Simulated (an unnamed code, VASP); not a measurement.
# WSe2: VASP beside the unnamed code, part 2 of 2

One calculation is typed for both programs; each brings its own data sets. How far apart do they land? The cell is taken from a series of runs on this material, whose earlier steps may have relaxed, scaled, displaced or heated it; both programs get it as it stands.

VASP 6.6.1 and the unnamed code.

So far: Starting point; the unnamed code: G0W0 gap, PBE0 form with 90 % exact exchange.

### 3. VASP: G0W0 gap, PBE0 form with 90 % exact exchange

Level of this step: G0W0 on PBE0, no spin polarisation; plane waves and PAW (W_sv_GW, Se_GW) (VASP).

The same cell, functional and mesh now go to VASP, with its own data sets.

Lines of VASP's logs that name or quote its potential files are left out.

The run reads the wave functions of an earlier VASP run, which isn't shown here.

INCAR

```
SYSTEM = WSe2
PREC = Accurate
ENCUT = 340
ISMEAR = 0
SIGMA = 0.01
LREAL = .FALSE.
LHFCALC = .TRUE.
AEXX = 0.25
GGA = PE
LASPH = .TRUE.
NBANDS = 544
PRECFOCK = Fast
ALGO = EVGW0
NELMGW = 1
ENCUTGW = 150
NOMEGA = 64
NBANDSGW = 48
LWAVE = .FALSE.
LCHARG = .FALSE.
```

POSCAR

```
WSe2
1.0
    3.2900000000      0.0000000000      0.0000000000
   -1.6450000000      2.8492235785      0.0000000000
    0.0000000000      0.0000000000     12.9700000000
W Se
2 4
Direct
    0.3333333333      0.6666666667      0.2500000000
    0.6666666667      0.3333333333      0.7500000000
    0.3333333333      0.6666666667      0.6210000000
    0.6666666667      0.3333333333      0.1210000000
    0.3333333333      0.6666666667      0.8790000000
    0.6666666667      0.3333333333      0.3790000000
```

KPOINTS

```
Automatic mesh
0
Gamma
6 6 2
0 0 0
```

The projector-augmented-wave data sets are W_sv_GW and Se_GW (PBE family, release 64).

Launch:

```bash
> mpirun -np 16 vasp_std
```

Numbers of over 12 decimals in the logs are rounded to 6 here.

The log of the run:

```text
[banner, memory and clock lines left out]
running   16 mpi-ranks, on    1 nodes
 distrk:  each k-point on   16 cores,    1 groups
 distr:  one band on    1 cores,   16 groups

 POSCAR found type information on POSCAR W Se
 POSCAR found :  2 types and       6 ions
|                                                                             |
|           W    W    AA    RRRRR   N    N  II  N    N   GGGG   !!!           |
|           W    W   A  A   R    R  NN   N  II  NN   N  G    G  !!!           |
|           W    W  A    A  R    R  N N  N  II  N N  N  G       !!!           |
|           W WW W  AAAAAA  RRRRR   N  N N  II  N  N N  G  GGG   !            |
|           WW  WW  A    A  R   R   N   NN  II  N   NN  G    G                |
|           W    W  A    A  R    R  N    N  II  N    N   GGGG   !!!           |
|                                                                             |
|     For optimal performance we recommend to set                             |
|       NCORE = 2 up to number-of-cores-per-socket                            |
|     NCORE specifies how many cores store one orbital (NPAR=cpu/NCORE).      |
|     This setting can greatly improve the performance of VASP for DFT.       |
|     The default, NCORE=1 might be grossly inefficient on modern             |
|     multi-core architectures or massively parallel machines. Do your [...]  |
|     Unfortunately you need to use the default for GW and RPA                |
|     calculations (for HF NCORE is supported but not extensively tested      |
|     yet).                                                                   |
|                                                                             |

|                                                                             |
|           W    W    AA    RRRRR   N    N  II  N    N   GGGG   !!!           |
|           W    W   A  A   R    R  NN   N  II  NN   N  G    G  !!!           |
|           W    W  A    A  R    R  N N  N  II  N N  N  G       !!!           |
|           W WW W  AAAAAA  RRRRR   N  N N  II  N  N N  G  GGG   !            |
|           WW  WW  A    A  R   R   N   NN  II  N   NN  G    G                |
|           W    W  A    A  R    R  N    N  II  N    N   GGGG   !!!           |
|                                                                             |
|     The default for ENCUTGWSOFT is different in this version of VASP.       |
|     please manually set ENCUTGWSOFT =150 in the INCAR file.                 |
|                                                                             |

 LDA part: xc-table for (Slater+PW92), standard interpolation
 found WAVECAR, reading the header
 POSCAR, INCAR and KPOINTS ok, starting setup
 FFT: planning ... GRIDC
 FFT: planning ... GRID_SOFT
 FFT: planning ... GRID
 reading WAVECAR
 the WAVECAR file was read successfully
 initial charge from wavefunction

 The Fermi energy was updated, please check that it is located mid-gap
 values below the HOMO (VB) or above the LUMO (CB) will cause erroneous energies
 E-fermi :   6.9479

 calculate exact exchange contribution
 the WAVEDER file was read successfully
energies w=
    0.000    0.000    0.941    0.000    1.881    0.000    2.816    0.000
    3.745    0.000    4.667    0.000    5.580    0.000    6.482    0.000
    7.373    0.000    8.253    0.000    9.121    0.000    9.977    0.000
   10.821    0.000   11.654    0.000   12.477    0.000   13.290    0.000
   14.094    0.000   14.891    0.000   15.682    0.000   16.467    0.000
   17.250    0.000   18.031    0.000   18.811    0.000   19.593    0.000
   20.378    0.000   21.169    0.000   21.967    0.000   22.775    0.000
   23.594    0.000   24.428    0.000   25.278    0.000   26.149    0.000
   27.043    0.000   27.964    0.000   28.915    0.000   29.901    0.000
   30.927    0.000   31.999    0.000   33.122    0.000   34.304    0.000
   35.553    0.000   36.879    0.000   38.292    0.000   39.804    0.000
   41.433    0.000   43.195    0.000   45.113    0.000   47.211    0.000
   49.523    0.000   52.088    0.000   54.954    0.000   58.183    0.000
   61.855    0.000   66.073    0.000   70.972    0.000   76.736    0.000
   83.621    0.000   91.988    0.000  102.374    0.000  115.601    0.000
  133.007    0.000  156.912    0.000  191.736    0.000  247.061    0.000
 responsefunction array rank=     528
 LDA part: xc-table for (Slater+PW92), standard interpolation

 allocating   4 responsefunctions rank=   528
 shmem allocating  64 responsefunctions rank=   528
 response function shared by NCSHMEM nodes    1
 Doing            4  frequencies on each core in blocks of           64
NQ=   1    0.0000    0.0000    0.0000,
|.........|.........|.........|.........|.........|.........|.........|.........
 performed       2670000 updates of chi_q(r,r)
 total number of BLAS operations       5843.73 Gflops
NQ=   2    0.1667    0.0000    0.0000,
|.........|.........|.........|.........|.........|.........|.........|.........
 performed       7742000 updates of chi_q(r,r)
 total number of BLAS operations      16399.28 Gflops
NQ=   3    0.3333    0.0000    0.0000,
|.........|.........|.........|.........|.........|.........|.........|.........
 performed      12814000 updates of chi_q(r,r)
 total number of BLAS operations      26707.93 Gflops
NQ=   4    0.5000    0.0000    0.0000,
|.........|.........|.........|.........|.........|.........|.........|.........
 performed      16529000 updates of chi_q(r,r)
 total number of BLAS operations      34682.53 Gflops
NQ=   5    0.1667    0.1667    0.0000,
|.........|.........|.........|.........|.........|.........|.........|.........
 performed      21601000 updates of chi_q(r,r)
 total number of BLAS operations      45279.52 Gflops
NQ=   6    0.3333    0.1667    0.0000,
|.........|.........|.........|.........|.........|.........|.........|.........
 performed      27300000 updates of chi_q(r,r)
 total number of BLAS operations      56953.78 Gflops
NQ=   7    0.3333    0.3333    0.0000,
|.........|.........|.........|.........|.........|.........|.........|.........
 performed      30492000 updates of chi_q(r,r)
 total number of BLAS operations      63212.24 Gflops
NQ=   8    0.0000    0.0000    0.5000,
|.........|.........|.........|.........|.........|.........|.........|.........
 performed      33162000 updates of chi_q(r,r)
 total number of BLAS operations      68944.77 Gflops
NQ=   9    0.1667    0.0000    0.5000,
|.........|.........|.........|.........|.........|.........|.........|.........
 performed      38234000 updates of chi_q(r,r)
 total number of BLAS operations      79583.27 Gflops
NQ=  10    0.3333    0.0000    0.5000,
|.........|.........|.........|.........|.........|.........|.........|.........
 performed      43306000 updates of chi_q(r,r)
 total number of BLAS operations      89647.93 Gflops
NQ=  11    0.5000    0.0000    0.5000,
|.........|.........|.........|.........|.........|.........|.........|.........
 performed      47021000 updates of chi_q(r,r)
 total number of BLAS operations      97317.61 Gflops
NQ=  12    0.1667    0.1667    0.5000,
|.........|.........|.........|.........|.........|.........|.........|.........
 performed      52093000 updates of chi_q(r,r)
 total number of BLAS operations     107708.23 Gflops
NQ=  13    0.3333    0.1667    0.5000,
|.........|.........|.........|.........|.........|.........|.........|.........
 performed      57792000 updates of chi_q(r,r)
 total number of BLAS operations     119474.96 Gflops
NQ=  14    0.3333    0.3333    0.5000,
|.........|.........|.........|.........|.........|.........|.........|.........
 performed      60984000 updates of chi_q(r,r)
 total number of BLAS operations     126118.47 Gflops
 resolving degeneracies of screened two electron integrals

 calculate QP shifts <psi_nk| G(iteration)W_0 |psi_nk>: iteration 1
 entering main loop
```

From OUTCAR (step 3):

```text
ion  position               nearest neighbor table
   1  0.333  0.667  0.250-   4 2.53   6 2.53   4 2.53   6 2.53   4 2.53   6 2.53
   2  0.667  0.333  0.750-   3 2.53   5 2.53   3 2.53   5 2.53   3 2.53   5 2.53
   3  0.333  0.667  0.621-   2 2.53   2 2.53   2 2.53
   4  0.667  0.333  0.121-   1 2.53   1 2.53   1 2.53
   5  0.333  0.667  0.879-   2 2.53   2 2.53   2 2.53
   6  0.667  0.333  0.379-   1 2.53   1 2.53   1 2.53

  LATTYP: Found a hexagonal cell.
 ALAT       =     3.2900000000
 C/A-ratio  =     3.9422492401

 Subroutine GETGRP returns: Found 24 space group operations
 (whereof 12 operations were pure point group operations)

The static configuration has the point symmetry D_3d.
 The point group associated with its full space group is D_6h.

 Found     14 irreducible k-points:

   k-points           NKPTS =     14   k-points in BZ     NKDIM =     72   number of bands    NBANDS=    544

   dimension x,y,z NGX =    20 NGY =   20 NGZ =   80
   dimension x,y,z NGXF=    40 NGYF=   40 NGZF=  160

   ENCUT  =  340.0 eV  24.99 Ry    5.00 a.u.   4.95  4.95 19.50*2*pi/ulx,y,z

   NELECT =      52.0000    total number of electrons

  energy-cutoff  :      340.00
  volume of cell :      121.58
      direct lattice vectors                 reciprocal lattice vectors
     3.290000000  0.000000000  0.000000000     0.303951368  0.175486404  0.000000000
    -1.645000000  2.849223579  0.000000000     0.000000000  0.350972808  0.000000000
     0.000000000  0.000000000 12.970000000     0.000000000  0.000000000  0.077101002

 k-points in reciprocal lattice and weights: Automatic mesh
   0.00000000  0.00000000  0.00000000       0.014
   0.16666667  0.00000000  0.00000000       0.083
   0.33333333  0.00000000  0.00000000       0.083
   0.50000000  0.00000000  0.00000000       0.042
   0.16666667  0.16666667  0.00000000       0.083
   0.33333333  0.16666667  0.00000000       0.167
   0.33333333  0.33333333  0.00000000       0.028
   0.00000000  0.00000000  0.50000000       0.014
   0.16666667  0.00000000  0.50000000       0.083
[...]
0.33333333  0.16666667  0.50000000       0.167
   0.33333333  0.33333333  0.50000000       0.028

 E-fermi :   6.9479

 QP shifts <psi_nk| G(iteration)W_0 |psi_nk>: iteration 1
 for sc-GW calculations column KS-energies equals QP-energies in previous step
 and V_xc(KS)=  KS-energies - (<T + V_ion + V_H > + <T+V_H+V_ion>^1  + <V_x>^1)
 k-point   1 :       0.0000    0.0000    0.0000
  band No.  KS-energies  QP-energies   sigma(KS)   V_xc(KS)     V^pw_x(r,r')   Z            occupation Imag(sigma)
    ...
     23       4.1818       4.3851     -15.1668     -15.4218     -16.2582       0.7971       2.0000       0.1582
     24       4.5746       4.6427     -13.5228     -13.6072     -14.9950       0.8053       2.0000       0.1762
     25       4.6298       4.8759     -14.1866     -14.4973     -15.0839       0.7921       2.0000       0.1579
     26       5.8887       6.1093     -15.0726     -15.3502     -15.5057       0.7946       2.0000       0.1062
     27       9.8595       9.6414     -13.6559     -13.3821      -9.6696       0.7966       0.0000      -0.2346
     28       9.8595       9.6414     -13.6559     -13.3821      -9.6696       0.7966       0.0000      -0.2346
     29       9.9154       9.6860     -13.5690     -13.2810      -9.5654       0.7966       0.0000      -0.2367
     30       9.9154       9.6860     -13.5690     -13.2810      -9.5654       0.7966       0.0000      -0.2367
    ...

 k-point   2 :       0.1667    0.0000    0.0000
  band No.  KS-energies  QP-energies   sigma(KS)   V_xc(KS)     V^pw_x(r,r')   Z            occupation Imag(sigma)
    ...
     23       3.7466       3.8761     -13.7354     -13.8973     -15.2667       0.8003       2.0000       0.1898
     24       4.5992       4.6835     -13.5255     -13.6301     -14.9943       0.8053       2.0000       0.1744
     25       4.6341       4.9016     -14.4843     -14.8222     -15.4223       0.7915       2.0000       0.1591
     26       5.1241       5.3718     -14.7489     -15.0606     -15.4923       0.7946       2.0000       0.1359
     27       8.7771       8.5273     -13.1464     -12.8335      -9.3816       0.7986       0.0000      -0.2146
     28       9.3902       9.2044     -13.6971     -13.4651      -9.6394       0.8006       0.0000      -0.2285
     29       9.4086       9.1597     -13.7002     -13.3864      -9.8903       0.7933       0.0000      -0.2330
     30       9.5000       9.2412     -13.7987     -13.4719      -9.8622       0.7918       0.0000      -0.2474
    ...

 k-point   3 :       0.3333    0.0000    0.0000
  band No.  KS-energies  QP-energies   sigma(KS)   V_xc(KS)     V^pw_x(r,r')   Z            occupation Imag(sigma)
    ...
     23       3.9405       4.2209     -14.0218     -14.3760     -15.1992       0.7915       2.0000       0.1889
     24       3.9781       4.1512     -14.0860     -14.3031     -15.5929       0.7968       2.0000       0.1906
     25       4.1485       4.3266     -14.2563     -14.4794     -15.6846       0.7983       2.0000       0.1825
     26       4.2071       4.4917     -14.2871     -14.6461     -15.4185       0.7926       2.0000       0.1782
     27       8.6629       8.4242     -13.6606     -13.3601      -9.7688       0.7943       0.0000      -0.2249
     28       9.0627       8.8607     -14.7860     -14.5290     -10.7441       0.7860       0.0000      -0.2438
     29       9.2580       9.0488     -14.8952     -14.6286     -10.7873       0.7847       0.0000      -0.2532
     30       9.5157       9.2655     -14.2538     -13.9364     -10.1101       0.7884       0.0000      -0.2636
    ...

 k-point   4 :       0.5000    0.0000    0.0000
  band No.  KS-energies  QP-energies   sigma(KS)   V_xc(KS)     V^pw_x(r,r')   Z            occupation Imag(sigma)
    ...
     23       4.1889       4.3894     -13.3697     -13.6199     -14.5987       0.8012       2.0000       0.1746
     24       4.2707       4.3873     -13.6116     -13.7568     -15.0733       0.8031       2.0000       0.1793
     25       4.3737       4.6084     -13.8769     -14.1711     -15.0161       0.7980       2.0000       0.1691
     26       4.5396       4.6583     -13.8107     -13.9582     -15.1859       0.8051       2.0000       0.1697
     27       9.3208       9.1378     -15.8917     -15.6561     -11.4887       0.7768       0.0000      -0.2781
     28       9.3687       9.1814     -15.8881     -15.6466     -11.4591       0.7756       0.0000      -0.2815
     29       9.5208       9.2711     -14.3063     -13.9886     -10.0216       0.7860       0.0000      -0.2776
     30       9.9050       9.6540     -15.4323     -15.1091     -10.8715       0.7764       0.0000      -0.3146
    ...

[... 4 further parts left out ...]
```

### 4. Side by side

Known differences besides the potentials themselves: exact exchange at q = 0 is treated differently, which shows on coarse meshes; VASP keeps PBE cores, the unnamed code makes them for the functional; fixed occupations in the unnamed code, narrow Gaussian smearing in VASP; the data sets hold 92 valence electrons in the unnamed code (on its PAW soft_1 files) and 52 in VASP; the cutoff is 420 eV in the unnamed code and 340 eV in VASP; the unnamed code integrates over frequency by contour deformation, VASP on a grid of NOMEGA points; the unnamed code's G0W0 levels solve the quasiparticle equation, VASP's are linearised. Total energies have different zeros and are not compared.

Both answers:

| quantity | unnamed code | VASP | difference |
| --- | --- | --- | --- |
| G0W0 gap on the mesh (eV) | 2.29 | 1.67 | +0.61 |
| Kohn-Sham gap under it (eV) | 5.36 | 2.12 | +3.24 |

### 5. Summary of results

```json
{"difference in G0W0 gap on the mesh (G0W0 gap, PBE0 form with 90 % exact exchange)": "0.61 eV"}
```

**Reading.** The difference in G0W0 gap on the mesh is 0.61 eV (G0W0 gap, PBE0 form with 90 % exact exchange). The data sets hold unlike numbers of valence electrons (92 in the unnamed code and 52 in VASP), so part of the differences comes from the potentials. Part of the difference in the G0W0 gap can come from VASP's linearised levels. Such differences can come from data sets, numerical settings and the points named under the comparisons, not from the functional's error against experiment.

### Correction: the share of exact exchange, and the frequency grid

The two programs did not start from the same functional. The comparison was meant to have 90 % exact exchange, as the headings say and as the unnamed code was given, but the INCAR of VASP's run of step 3 has AEXX = 0.25. That is a valid input, so VASP had no reason to object, and the first comparison says nothing about the programs. The ground state, the empty bands and the GW step all have to be run again with the right share.

The frequency grid is coarse too. The input set NOMEGA = 64 and nothing else about the grid, which reaches 247 eV with a spacing of 0.84 eV near 10 eV. A coarse grid also brings a wide broadening, because the default CSHIFT goes as OMEGAMAX/NOMEGA, and that shifts the quasiparticle levels.

The rerun takes more frequencies, sets the end of the grid's dense part (OMEGAMAX), and fixes CSHIFT so that grid and broadening can be tested one at a time. After a fresh ground state and empty bands, the GW step runs with these changes:

```diff
-AEXX = 0.25
+AEXX = 0.9
-NOMEGA = 64
+NOMEGA = 384
+MAXMEM = 1400
+OMEGAMAX = 30
+CSHIFT = 0.2
```

MAXMEM only caps each rank's memory. Started by `mpirun -np 16 vasp_std`, it gives these band edges in OUTCAR:

```text
 k-point   1 :       0.0000    0.0000    0.0000
  band No.  KS-energies  QP-energies   sigma(KS)   V_xc(KS)     V^pw_x(r,r')   Z            occupation Imag(sigma)
    ...
     26       3.8721       5.5648     -15.0128     -16.9919     -15.6595       0.8553       2.0000       0.0055
    ...
 k-point   5 :       0.1667    0.1667    0.0000
  band No.  KS-energies  QP-energies   sigma(KS)   V_xc(KS)     V^pw_x(r,r')   Z            occupation Imag(sigma)
    ...
     27       9.3369       7.9592     -12.5450     -10.9420      -9.0859       0.8594       0.0000      -0.0272
```

The series that tests it:

| run | NOMEGA | OMEGAMAX (eV) | CSHIFT (eV) | spacing near 10 eV (eV) | gap (eV) |
| --- | --- | --- | --- | --- | --- |
| first run | 64 | default | default | 0.84 | 1.672 |
| with AEXX mended | 64 | default | default | 2.13 | 2.436 |
| test | 192 | 30 | 0.4 | 0.30 | 2.400 |
| test | 192 | 30 | 0.2 | 0.30 | 2.392 |
| rerun | 384 | 30 | 0.2 | 0.15 | 2.394 |

Doubling the grid from 192 to 384 points moves the gap by 2 meV. Halving the broadening from 0.4 to 0.2 eV moves it by 7 meV. So the frequency integration is now good to about 0.02 eV. Differences are taken before rounding. The first run was on 16 MPI ranks of Intel Xeon 6975P-C (Granite Rapids), shared host. The new runs used another build of VASP 6.6.1, on 16 MPI ranks of AMD EPYC (Zen 3) in a virtual machine, shared host.

The quasiparticle gap on this mesh is 2.39 eV, not 1.67 eV: the first set-up put it 0.72 eV (30 %) too low. The smallest direct gap goes from 2.29 to 2.76 eV. The reruns keep the bands, response cutoff and k mesh of the first, so they say nothing about convergence in those.

Beside the unnamed code, whose run is unchanged:

| quantity (eV) | unnamed code | VASP, first | VASP, rerun | difference, first | difference, rerun |
| --- | --- | --- | --- | --- | --- |
| G0W0 gap | 2.29 | 1.67 | 2.39 | +0.61 | -0.11 |
| starting gap | 5.36 | 2.12 | 5.46 | +3.24 | -0.11 |

The two programs' G0W0 gaps were 0.61 eV apart, and now are 0.11 eV apart. Most of the first difference came from VASP's set-up.

[Lines on the potential files, build, host, timing and source positions are cut from VASP's logs without a mark.]

[Logs are printed without paths, hosts, clocks, repeated set-up lines and the standing remarks that a program may print on its own settings, such as how far it seeks lower states.]

[Hosts, paths, dates, database ids (printed as entryN), source tags and the programs' standing remarks are cut or masked in the printed files.]
